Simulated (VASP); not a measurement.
# CuPd (Skaergaardite): accuracy against cost in the PAW data sets and SCF solver, part 3 of 3

How sensitive are energy, pressure and forces of CuPd (Skaergaardite) to the PAW data sets and SCF solver? The atoms are off their equilibrium sites, so that forces can be compared too. The series runs use r2SCAN. The atoms of the start are displaced at random from the sites of a Pm-3m cell.

VASP 6.6.1, plane waves and PAW; the level of theory is named at each step.

Still holding for the runs below: This run has no spin polarisation. Its electron count is odd, so without a moment it is a metal by construction. The k-mesh is coarse for a metal.

So far. Step 12 (SCF solver: ALGO = Damped): Against the first of the series the energy stays within 0.01 meV an atom; the pressure moves by +0.62 GPa, after 26 cycles in 1.8 min. Step 13 (SCF solver: AMIX = 0.1, BMIX = 0.01): Against the first of the series the energy stays within 0.01 meV an atom; the pressure moves by +0.29 GPa, after 18 cycles in 89 s.

The database entry behind the starting cell differs from later determinations by our own check (about 0.35 % long), so it need not match the best structure at ambient conditions.

## 14. SCF solver: AMIX = 0.8 (continued)

Level of this step: r2SCAN; plane waves and PAW (Cu, Pd) (VASP).

Parts of OUTCAR (step 14):

```text
  Total       -0.1519921     -0.0902497     -0.1211492      0.0044579      0.0053888      0.0356624
  in kB       -9.1282958     -5.4201882     -7.2759426      0.2677287      0.3236413      2.1418050
  external PRESSURE =      -7.2748089 kB  Pullay stress =       0.0000000 kB

 POSITION                                       TOTAL-FORCE (eV/Angst)
 -----------------------------------------------------------------------------------
      2.98655      2.95613      0.02077        -0.262621     -0.034346     -0.239141
      1.45226      1.45709      1.47782         0.262621      0.034346      0.239141
 -----------------------------------------------------------------------------------
    total drift:                               -0.000777     -0.002655      0.001836

  FREE ENERGIE OF THE ION-ELECTRON SYSTEM (eV)
  ---------------------------------------------------
  free  energy   TOTEN  =       -34.0222475565 eV

  energy  without entropy=      -34.0092718656  energy(sigma->0) =      -34.01575971

[... 2 parts as in an earlier step ...]

[... 1 further part left out ...]
[key lines of the parts left out:]
E-fermi :   8.1637
```

Against the first of the series the energy stays within 0.01 meV an atom; the pressure moves by +1.01 GPa, after 15 cycles in 74 s.

## 15. SCF solver: IMIX = 1, AMIX = 0.2

The input, INCAR:

```
SYSTEM = CuPd
PREC = Accurate
ENCUT = 400
EDIFF = 1E-06
NELM = 100
ISMEAR = -1
SIGMA = 0.05
LREAL = .FALSE.
ALGO = Normal
METAGGA = R2SCAN
LASPH = .TRUE.
NBANDS = 16
LORBIT = 11
LWAVE = .FALSE.
LCHARG = .FALSE.
KPAR = 2
ISIF = 2
IMIX = 1
AMIX = 0.2
```

The input, POSCAR:

```
CuPd
1.0
    2.9880000000      0.0000000000      0.0000000000
    0.0000000000      2.9880000000      0.0000000000
    0.0000000000      0.0000000000      2.9880000000
Cu Pd
1 1
Direct
   -0.0004850000     -0.0106670000      0.0069510000
    0.4860310000      0.4876470000      0.4945850000
```

The input, KPOINTS:

```
Automatic mesh
0
Gamma
9 9 9
0 0 0
```

The projector-augmented-wave data sets are Cu and Pd (PBE family, release 64).

On the command line:

```sh
$ mpirun -np 2 vasp_std
```

The log of the run:

```text
[... set-up lines as in an earlier step ...]
 entering main loop
       N       E                     dE             d eps       ncg     rms          rms(c)
[... 5 cycles as in an earlier step ...]
DAV:   6    -0.341162183104E+02    0.55797E+01   -0.85183E+00 12032   0.916E+01    0.414E+00
DAV:   7    -0.340485394468E+02    0.67679E-01   -0.68462E-01 17232   0.396E+01    0.353E+00
DAV:   8    -0.340363717610E+02    0.12168E-01   -0.30417E-02 18936   0.587E+00    0.269E+00
DAV:   9    -0.340315203030E+02    0.48515E-02   -0.35017E-03 18000   0.114E+00    0.221E+00
[...]
DAV:  23    -0.340222464132E+02    0.32581E-05   -0.32263E-06 13920   0.174E-02    0.112E-01
DAV:  24    -0.340222450558E+02    0.13574E-05   -0.22169E-06 13168   0.144E-02    0.903E-02
DAV:  25    -0.340222446905E+02    0.36530E-06   -0.15606E-06 11768   0.124E-02
   1 F= -.34022245E+02 E0= -.34015757E+02  d E =-.129745E-01
```

Wall time 2 min (2 MPI ranks of Intel Xeon 6975P-C (Granite Rapids), shared host); peak memory 0.43 GiB; 3.9 min of CPU time.

Parts of OUTCAR (step 15):

```text
  Total       -0.0340933      0.0273911     -0.0034412      0.0044663      0.0053769      0.0356846
  in kB       -2.0475673      1.6450447     -0.2066695      0.2682384      0.3229221      2.1431337
  external PRESSURE =      -0.2030640 kB  Pullay stress =       0.0000000 kB

 POSITION                                       TOTAL-FORCE (eV/Angst)
 -----------------------------------------------------------------------------------
      2.98655      2.95613      0.02077        -0.262519     -0.034346     -0.239013
      1.45226      1.45709      1.47782         0.262519      0.034346      0.239013
 -----------------------------------------------------------------------------------
    total drift:                               -0.000158     -0.002607      0.002536

  FREE ENERGIE OF THE ION-ELECTRON SYSTEM (eV)
  ---------------------------------------------------
  free  energy   TOTEN  =       -34.0222446905 eV

  energy  without entropy=      -34.0092701595  energy(sigma->0) =      -34.01575742

[... 2 parts as in an earlier step ...]

[... 1 further part left out ...]
[key lines of the parts left out:]
E-fermi :   8.1655
```

Against the first of the series the energy stays within 0.01 meV an atom; the pressure moves by +1.72 GPa, after 25 cycles in 2 min.

## 16. The SCF solver series as a table

This step: convergence of r2SCAN results with the solver; plane waves and PAW (VASP 6.6.1).

No new run; the numbers come from the runs before.

Differences are taken from the run with ALGO = Normal. Results of the series, by row:

```
                setting     status  energy less the reference (meV/atom)  pressure (GPa)  largest force difference (meV/Å)  SCF cycles  wall time (s)
          ALGO = Normal  converged                                     0          -1.739                                 0          14             68
            ALGO = Fast  converged                              -0.00541          -1.266                              2.55          16             99
        ALGO = VeryFast  converged                              -0.00213         -0.8937                             0.593          23            141
             ALGO = All  converged                              -0.00138          -0.825                             0.723          21            131
          ALGO = Damped  converged                               -0.0019          -1.115                             0.118          26            107
AMIX = 0.1, BMIX = 0.01  converged                              -2.30e-4           -1.45                             0.392          18             89
             AMIX = 0.8  converged                             -0.002095         -0.7275                             0.085          15             74
   IMIX = 1, AMIX = 0.2  converged                              -9.50e-4        -0.02031                             0.195          25            118
```

## 17. Outcome

- spread of the pressure over the PAW data sets: 2.21 GPa
- fewest SCF cycles: ALGO = Normal (14)
- most SCF cycles among converged runs: ALGO = Damped (26)
- spread of the pressure over the SCF solver: 1.72 GPa
- spread of the energy over the SCF solver: 0.00541 meV/atom

The choice of data set moves the pressure between -3.63 GPa (gw 64: Cu_sv_GW Pd_sv_GW) and -1.42 GPa (materialsproject 64: Cu_pv Pd); the cutoffs differ too (400, 480 and 610 eV). All SCF solvers that converged agree within 0.05 meV an atom. No setting beats the 68 s of ALGO = Normal by a fifth or more; the slowest converged run is ALGO = VeryFast, at 2.4 min. On a shared host such times are rough. Yet the pressure of IMIX = 1, AMIX = 0.2 is +1.72 GPa off: EDIFF tests the energy, which is second order in the error of the density, while the stress is first order. Data sets differ in their zero of energy, so energies are not compared.

## A fault in the set-up: the electronic cycle stopped too early

The electronic cycle of the single point in step 15 ended like this:

```text
DAV:  23    -0.340222464132E+02    0.32581E-05   -0.32263E-06 13920   0.174E-02    0.112E-01
DAV:  24    -0.340222450558E+02    0.13574E-05   -0.22169E-06 13168   0.144E-02    0.903E-02
DAV:  25    -0.340222446905E+02    0.36530E-06   -0.15606E-06 11768   0.124E-02
```

It met EDIFF = 1e-06 eV while the density's residual, rms(c) in the last column, was still 0.009. EDIFF only tests the change in energy from one step to the next, and that can pause while the density is still moving.

The rerun has a tighter EDIFF. Changes to INCAR:

```diff
-EDIFF = 1E-06
+EDIFF = 1E-09
-NELM = 100
+NELM = 300
```

Started by `mpirun -np 2 vasp_std`, it ends with:

```text
DAV:  45    -0.340222471108E+02   -0.23483E-08   -0.10945E-09 11472   0.319E-04    0.114E-03
DAV:  46    -0.340222471121E+02   -0.13010E-08   -0.78784E-10 10256   0.279E-04    0.926E-04
DAV:  47    -0.340222471120E+02    0.10596E-09   -0.58982E-10  7808   0.256E-04
   1 F= -.34022247E+02 E0= -.34015760E+02  d E =-.129738E-01
```

The runs of the test:

| run | EDIFF (eV) | last rms(c) | energy (eV) | pressure (GPa) | largest force (eV/Å) | wall time |
| --- | --- | --- | --- | --- | --- | --- |
| first run | 1e-06 | 9.0e-03 | -34.0158 | -0.02 | 0.357 | 2 min |
| the same again | 1e-06 | 9.0e-03 | -34.0158 | -0.02 | 0.357 | 2.4 min |
| test | 1e-08 | 3.2e-04 | -34.0158 | -1.01 | 0.357 | 3.8 min |
| rerun | 1e-09 | 9.3e-05 | -34.0158 | -1.03 | 0.357 | 3.7 min |

The last step of the series changes these results by at most 0.0001 eV, 0.03 GPa and 0.001 eV/Å, which is about how well the rerun is converged in this setting. The first run was on 2 MPI ranks of Intel Xeon 6975P-C (Granite Rapids), shared host. The new runs used another build of VASP 6.6.1, on 2 MPI ranks of AMD EPYC (Zen 4) in a virtual machine, shared host.

The pressure goes from -0.02 to -1.03 GPa. The new values replace the first ones. The other numbers above are still those of the first settings.

[Lines on the potential files, build, host, timing and source positions are cut from VASP's logs without a mark.]

[Logs are printed without paths, hosts, clocks, repeated set-up lines and the standing remarks that a program may print on its own settings, such as how far it seeks lower states.]

[Hosts, paths, dates, database ids (printed as entryN), source tags and the programs' standing remarks are cut or masked in the printed files.]

[In band tables of VASP the shares of atoms and orbitals are scaled to a sum of 1 inside the atoms' spheres.]
